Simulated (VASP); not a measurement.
# GaAs (F-43m) in VASP: G0W0 quasiparticle levels with PBE

Aim: the G0W0 quasiparticle levels of GaAs with PBE.

Everything below comes from runs of VASP 6.6.1. Logs are shortened: lines on timing, memory, paths and dates and some standing lists are left out, and cuts for length are marked.

### 1 The cell of the first run

Symmetry: F-43m, No. 216, cubic system. The conventional cell has a = 5.666 Å, b = 5.666 Å, c = 5.666 Å, α = 90.00°, β = 90.00°, γ = 90.00°. Ga (site symmetry -43m) has 4 As at 2.45 Å within 3.2 Å. Within 3.2 Å of As (site symmetry -43m) lie 4 Ga at 2.45 Å.

### 2 G0W0 quasiparticle levels, PBE

POSCAR

```
GaAs
1.0
    0.0000000000      2.8330850947      2.8330850947
    2.8330850947      0.0000000000      2.8330850947
    2.8330850947      2.8330850947      0.0000000000
Ga As
1 1
Direct
    0.0000000000      0.0000000000      0.0000000000
    0.2500000000      0.2500000000      0.2500000000
```

INCAR.step1

```
SYSTEM = GaAs
ALGO     = Normal         ! electronic algorithm
EDIFF    = 1E-8           ! SCF threshold, eV
ENCUT    = 500            ! plane-wave cutoff, eV
GGA      = PE             ! functional
ISMEAR   = 0              ! smearing method
LASPH    = .True.         ! aspherical terms in the spheres
LCHARG   = .False.        ! write CHGCAR
LREAL    = .False.        ! projectors in reciprocal space
LWAVE    = .True.         ! write WAVECAR
NELM     = 80             ! most SCF steps
PREC     = Accurate       ! precision mode
SIGMA    = 0.01           ! smearing width, eV
```

INCAR.step2

```
SYSTEM = GaAs
ALGO     = Exact          ! electronic algorithm
EDIFF    = 1E-8           ! SCF threshold, eV
ENCUT    = 500            ! plane-wave cutoff, eV
GGA      = PE             ! functional
ISMEAR   = 0              ! smearing method
ISTART   = 1            
LASPH    = .True.         ! aspherical terms in the spheres
LCHARG   = .False.        ! write CHGCAR
LOPTICS  = .True.         ! frequency-dependent dielectric function
LREAL    = .False.        ! projectors in reciprocal space
LWAVE    = .True.         ! write WAVECAR
NBANDS   = 69             ! bands
NELM     = 1              ! most SCF steps
PREC     = Accurate       ! precision mode
SIGMA    = 0.01           ! smearing width, eV
```

INCAR.step3

```
SYSTEM = GaAs
ALGO     = EVGW0          ! electronic algorithm
EDIFF    = 1E-8           ! SCF threshold, eV
ENCUT    = 500            ! plane-wave cutoff, eV
ENCUTGW  = 80.0           ! cutoff of the response function
GGA      = PE             ! functional
ISMEAR   = 0              ! smearing method
ISTART   = 1            
LASPH    = .True.         ! aspherical terms in the spheres
LCHARG   = .False.        ! write CHGCAR
LREAL    = .False.        ! projectors in reciprocal space
LWAVE    = .False.        ! write WAVECAR
NBANDS   = 69             ! bands
NBANDSGW = 17           
NELMGW   = 1            
NOMEGA   = 48             ! frequency points
PREC     = Accurate       ! precision mode
PRECFOCK = Fast         
SIGMA    = 0.01           ! smearing width, eV
```

KPOINTS

```
k-points
0
Gamma
  4 4 4
  0 0 0
```

Potentials or basis: VASP PAW PBE potentials, release 64 (Ga_d_GW, As_GW).

Launch:

```bash
> cat potpaw_PBE.64/Ga_d_GW/POTCAR potpaw_PBE.64/As_GW/POTCAR > POTCAR
> cp INCAR.step1 INCAR
> mpirun -np 1 vasp_std > vasp.out
> cp INCAR.step2 INCAR
> mpirun -np 1 vasp_std > vasp.out
> cp INCAR.step3 INCAR
> mpirun -np 1 vasp_std > vasp.out
```

OUTCAR:

```text
SYSTEM = GaAs
   EDIFF = 1E-8
   ENCUT = 500
   ENCUTGW = 80.0
   GGA = PE
   ISMEAR = 0
   ISTART = 1
   LASPH = .True.
   LREAL = .False.
   NELMGW = 1
   PREC = Accurate
   PRECFOCK = Fast

 ion  position               nearest neighbor table
   1  0.000  0.000  0.000-   2 2.45   2 2.45   2 2.45   2 2.45
   2  0.250  0.250  0.250-   1 2.45   1 2.45   1 2.45   1 2.45

  LATTYP: Found a face centered cubic cell.
 ALAT       =     5.6661701894

  Lattice vectors:

 A1 = (   0.0000000000,   2.8330850947,   2.8330850947)
 A2 = (   2.8330850947,   0.0000000000,   2.8330850947)
 A3 = (   2.8330850947,   2.8330850947,   0.0000000000)

Analysis of symmetry for initial positions (statically):
=====================================================================
 Subroutine PRICEL returns:
 Original cell was already a primitive cell.

 Routine SETGRP: Setting up the symmetry group for a
 face centered cubic supercell.

 Subroutine GETGRP returns: Found 24 space group operations
 (whereof 24 operations were pure point group operations)
 out of a pool of 48 trial point group operations.

The static configuration has the point symmetry T_d .

Analysis of symmetry for dynamics (positions and initial velocities):
=====================================================================
 Subroutine PRICEL returns:
 Original cell was already a primitive cell.

 Routine SETGRP: Setting up the symmetry group for a
 face centered cubic supercell.

 Subroutine GETGRP returns: Found 24 space group operations
 (whereof 24 operations were pure point group operations)
 out of a pool of 48 trial point group operations.

The dynamic configuration has the point symmetry T_d .

 Subroutine INISYM returns: Found 24 space group operations
 (whereof 24 operations are pure point group operations),
 and found     1 'primitive' translations

----------------------------------------------------------------------------------------

                                     Primitive cell

  volume of cell :      45.4788

  direct lattice vectors                    reciprocal lattice vectors
     0.000000000  2.833085095  2.833085095    -0.176486051  0.176486051  0.176486051
     2.833085095  0.000000000  2.833085095     0.176486051 -0.176486051  0.176486051
     2.833085095  2.833085095  0.000000000     0.176486051  0.176486051 -0.176486051

  length of vectors
     4.006587364  4.006587364  4.006587364     0.305682807  0.305682807  0.305682807

  position of ions in fractional coordinates (direct lattice)
     0.000000000  0.000000000  0.000000000
     0.250000000  0.250000000  0.250000000

  ion indices of the primitive-cell ions
   primitive index   ion index
                 1           1
                 2           2

----------------------------------------------------------------------------------------

 KPOINTS: k-points

Automatic generation of k-mesh.
 Grid dimensions read from file:
 generate k-points for:    4    4    4

 Generating k-lattice:

  Cartesian coordinates                     Fractional coordinates (reciprocal lattice)
    -0.044121513  0.044121513  0.044121513     0.250000000  0.000000000  0.000000000
     0.044121513 -0.044121513  0.044121513     0.000000000  0.250000000  0.000000000
     0.044121513  0.044121513 -0.044121513     0.000000000  0.000000000  0.250000000

  Length of vectors
     0.076420702  0.076420702  0.076420702

  Shift w.r.t. Gamma in fractional coordinates (k-lattice)
     0.000000000  0.000000000  0.000000000

 Subroutine IBZKPT returns following result:
 ===========================================

 Found      8 irreducible k-points:

 Following reciprocal coordinates:
            Coordinates               Weight
  0.000000  0.000000  0.000000      1.000000
  0.250000  0.000000  0.000000      8.000000
  0.500000  0.000000  0.000000      4.000000
  0.250000  0.250000  0.000000      6.000000
  0.500000  0.250000  0.000000     24.000000
 -0.250000  0.250000  0.000000     12.000000
  0.500000  0.500000  0.000000      3.000000
 -0.250000  0.500000  0.250000      6.000000
   k-points           NKPTS =      8   k-points in BZ     NKDIM =     64   number of bands    NBANDS=     69
   number of dos      NEDOS =    301   number of ions     NIONS =      2
   total plane-waves  NPLWV =  27000
   dimension x,y,z NGX =    30 NGY =   30 NGZ =   30
   dimension x,y,z NGXF=    60 NGYF=   60 NGZF=   60
   ions per type =               1   1
   NGX,Y,Z   is equivalent  to a cutoff of  12.45, 12.45, 12.45 a.u.
   NGXF,Y,Z  is equivalent  to a cutoff of  24.90, 24.90, 24.90 a.u.
 SYSTEM =  GaAs
   PREC   = accura    normal or accurate (medium, high low for compatibility)
   ISTART =      1    job   : 0-new  1-cont  2-samecut
   ICHARG =      0    charge: 1-file 2-atom 10-const
   ISPIN  =      1    spin polarized calculation?
   LNONCOLLINEAR =      F non collinear calculations
   LSORBIT =      F    spin-orbit coupling
   LASPH  =      T    aspherical Exc in radial PAW
   ENCUT  =  500.0 eV  36.75 Ry    6.06 a.u.   7.30  7.30  7.30*2*pi/ulx,y,z
   NELM   =     60;   NELMIN=  2; NELMDL=  0     # of ELM steps
   EDIFF  = 0.1E-07   stopping-criterion for ELM
   LREAL  =      F    real-space projection
   EDIFFG = 0.1E-06   stopping-criterion for IOM
   NSW    =      0    number of steps for IOM
   IBRION =     -1    ionic relax: 0-MD 1-quasi-New 2-CG
   NFREE  =      0    steps in history (QN), initial steepest desc. (CG)
   ISIF   =      0    stress and relaxation
   ISYM   =      3    0-nonsym 1-usesym 2-fastsym
   POTIM  = 0.5000    time-step for ionic-motion
   TEBEG  =    0.0;   TEEND  =   0.0 temperature during run
   PSTRESS=    0.0 pullay stress
   NELECT =      18.0000    total number of electrons
   NUPDOWN=      -1.0000    fix difference up-down
   EMIN   =  10.00;   EMAX   =-10.00  energy-range for DOS
   EFERMI =   0.00;   METHOD = LEGACY
   ISMEAR =     0;   SIGMA  =   0.01  broadening in eV -4-tet -1-fermi 0-gaus
   EFERMI_NEDOS =   21; number of points for ismear=-14 and -15
   IALGO  =     38    algorithm
   IMIX   =      4    mixing-type and parameters
     AMIX     =   0.40;   BMIX     =  1.00
     AMIX_MAG =   1.60;   BMIX_MAG =  1.00
  volume/ion in A,a.u.               =      22.74       153.45
  Fermi-wavevector in a.u.,A,eV,Ry     =   1.201977  2.271407 19.656990  1.444748
  Thomas-Fermi vector in A             =   2.337771
   LORBIT       =      0    0 simple, 1 ext, 2 COOP (PROOUT), +10 PAW based schemes
   GGA     = PE    functional components
   LHFCALC =     T    Hartree Fock is set to
   PRECFOCK=fast      Normal, Fast or Accurate (Low or Medium for compatibility)
   ENCUT4O =  -1.0   cutoff for four orbital integrals eV
   NKREDX  =     1    reduce k-point grid by
   NKREDY  =     1    reduce k-point grid by
   NKREDZ  =     1    reduce k-point grid by
   AEXX    =    1.0000 exact exchange contribution
   HFSCREEN=    0.0000 screening length (either q_TF or 0.3 A-1)
   HFSCREENC=   0.0000 screening length for correlation (either q_TF or 0.3 A-1)
   ENCUTFOCK=  -1.0 apply spherical cutoff to Coloumb kernel
   IVDW    =     0    specifies the selected vdW correction
   LEPSILON=     F    determine dielectric tensor
   LRPA    =     F    only Hartree local field effects (RPA)
   LRPAFORCE           =     F    calculate RPA forces
   ENCUTGW             =  80.0    cutoff for response function in eV
   ENCUTGWSOFT         =  64.0    soft cutoff for Coulomb kernel in GW response function in eV
   ENCUTLF             =  -1.0    cutoff for local field effects
   NELMGW              =     1    number of iterations in solving QP/BSE equation
   NELMHF              =     1    number of iterations in the inner HF iteration
   NKREDLFX            =     1    NKREDLFY  =   1   NKREDLFZ  =   1
 non-spin polarized calculation
 Gauss-broadening in eV      SIGMA  =   0.01
  energy-cutoff  :      500.00
  volume of cell :       45.48
 maximum number of plane-waves:      1174
 NGX is ok and might be reduce to    30
  NGX = 18; NGY = 18; NGZ = 18
   NGX = 15   NGY = 15   NGZ = 15
 maximum number of plane-waves:        80
 NGX is ok and might be reduce to    14

 QP shifts <psi_nk| G(iteration)W_0 |psi_nk>: iteration 1
 for sc-GW calculations column KS-energies equals QP-energies in previous step
 and V_xc(KS)=  KS-energies - (<T + V_ion + V_H > + <T+V_H+V_ion>^1  + <V_x>^1)

 k-point   1 :       0.0000    0.0000    0.0000
  band No.  KS-energies  QP-energies   sigma(KS)   V_xc(KS)     V^pw_x(r,r')   Z            occupation Imag(sigma)

      1     -11.0129     -13.9227     -26.0159     -21.7135     -35.0689       0.6763       2.0000       0.2972
      2     -11.0129     -13.9227     -26.0159     -21.7135     -35.0689       0.6763       2.0000       0.2972
      3     -11.0129     -13.9227     -26.0159     -21.7135     -35.0689       0.6763       2.0000       0.2972
      4     -10.9369     -13.8702     -26.1422     -21.8123     -35.1674       0.6774       2.0000       0.2658
      5     -10.9369     -13.8702     -26.1422     -21.8123     -35.1674       0.6774       2.0000       0.2658
      6      -8.8466      -9.0902     -11.5083     -11.1257     -18.0789       0.6367       2.0000       1.0002
[... 9 lines left out ...]
     16      13.8927      13.9655      -9.6924      -9.7894      -4.4837       0.7503       0.0000      -0.3412
     17      15.3359      15.2455      -7.8002      -7.6797      -2.2097       0.7504       0.0000      -0.4494

 k-point   2 :       0.2500    0.0000    0.0000
  band No.  KS-energies  QP-energies   sigma(KS)   V_xc(KS)     V^pw_x(r,r')   Z            occupation Imag(sigma)

      1     -11.0534     -13.8977     -25.7120     -21.4982     -34.7432       0.6750       2.0000       0.3123
      2     -11.0021     -13.9174     -26.0424     -21.7352     -35.0963       0.6768       2.0000       0.2957
      3     -11.0021     -13.9174     -26.0424     -21.7352     -35.0963       0.6768       2.0000       0.2957
      4     -10.9365     -13.8752     -26.1419     -21.8131     -35.1700       0.6789       2.0000       0.2660
      5     -10.9365     -13.8752     -26.1419     -21.8131     -35.1700       0.6789       2.0000       0.2660
      6      -8.1606      -8.4497     -11.9297     -11.4905     -18.2864       0.6582       2.0000       0.9546
[... 9 lines left out ...]
     16      12.8140      12.8030      -9.0548      -9.0403      -3.9638       0.7560       0.0000      -0.3039
     17      15.7054      15.7912      -8.5418      -8.6561      -2.8176       0.7508       0.0000      -0.5310

 k-point   3 :       0.5000    0.0000    0.0000
  band No.  KS-energies  QP-energies   sigma(KS)   V_xc(KS)     V^pw_x(r,r')   Z            occupation Imag(sigma)
[... 85 lines left out ...]
      1     -11.1193     -13.9058     -25.4735     -21.3303     -34.4973       0.6726       2.0000       0.3251
      2     -10.9650     -13.9077     -26.1431     -21.8165     -35.2034       0.6801       2.0000       0.2915
      3     -10.9650     -13.9077     -26.1431     -21.8165     -35.2034       0.6801       2.0000       0.2915
      4     -10.9617     -13.8731     -26.0484     -21.7377     -35.0675       0.6754       2.0000       0.2705
      5     -10.9245     -13.8700     -26.1656     -21.8384     -35.2039       0.6807       2.0000       0.2654
      6      -6.3604      -6.6085     -12.6883     -12.3267     -18.4557       0.6861       2.0000       0.7698
[... 9 lines left out ...]
     16      17.1100      17.1884      -9.7615      -9.8664      -4.0735       0.7476       0.0000      -0.6078
     17      17.1100      17.1884      -9.7615      -9.8664      -4.0735       0.7476       0.0000      -0.6078

 k-point   8 :      -0.2500    0.5000    0.2500
  band No.  KS-energies  QP-energies   sigma(KS)   V_xc(KS)     V^pw_x(r,r')   Z            occupation Imag(sigma)

      1     -11.1063     -13.8898     -25.4811     -21.3421     -34.5087       0.6725       2.0000       0.3266
      2     -10.9828     -13.9170     -26.0984     -21.7766     -35.1519       0.6789       2.0000       0.2897
      3     -10.9696     -13.8988     -26.1058     -21.7885     -35.1609       0.6785       2.0000       0.2900
      4     -10.9472     -13.8792     -26.1191     -21.7933     -35.1477       0.6778       2.0000       0.2683
      5     -10.9327     -13.8679     -26.1416     -21.8166     -35.1745       0.6787       2.0000       0.2657
      6      -6.3037      -6.5551     -12.8068     -12.4411     -18.5787       0.6873       2.0000       0.7579
[... 9 lines left out ...]
     16      17.0678      17.2010      -9.2918      -9.4699      -3.3931       0.7481       0.0000      -0.6690
     17      17.4175      17.6798      -9.6259      -9.9797      -3.5746       0.7413       0.0000      -0.6722
```

Run time: 3.9 min. Hardware: 1 thread of Intel Xeon 8259CL, shared host; peak memory 0.44 GiB.

What came out:

* Band gap on the k mesh, mean-field level: 0.45 eV, direct
* Quasiparticle gap: 1.35 eV
* Least direct quasiparticle gap: 1.35 eV

Caveat: the k points lie up to 0.48 Å⁻¹ apart; screening cutoff and mesh are small and nothing is extrapolated, so the quasiparticle values aren't converged.

A second look at the settings:

There is a warning in the output of the VASP run above:

```
Automatic setting of frequency mesh for GW failed. Frequency mesh
properly not suitable for determining QP energies. Consider
increasing number of kpoints.
```

The frequency grid, with NOMEGA = 48 and OMEGAMAX left to VASP, is too coarse for a Kohn–Sham gap of 0.45 eV. The warning speaks of k-points, but it appears when OMEGAMAX/NOMEGA is more than about half the Kohn–Sham gap, and a denser frequency grid ends it on the same k mesh.

So the calculation was run again with these lines in the INCAR, all else as before:

```
NOMEGA = 144
OMEGAMAX = 30
```

The warning no longer appears. A third run, with NOMEGA = 240, tests whether that is enough.

|  | first run | second run | third run |
| --- | --- | --- | --- |
| quasiparticle gap (eV) | 1.35 | 1.35 | 1.33 |

Here the coarse grid did little harm: the three gaps lie within 0.02 eV. That could only be known by checking. The k mesh, the bands and the response cutoff are unchanged, so this says nothing about their convergence.

All runs used VASP 6.6.1, the later ones in a build with local bug fixes that don't change this comparison. The second took 77 s on one core of an Intel Xeon 6975P-C, on a shared host.
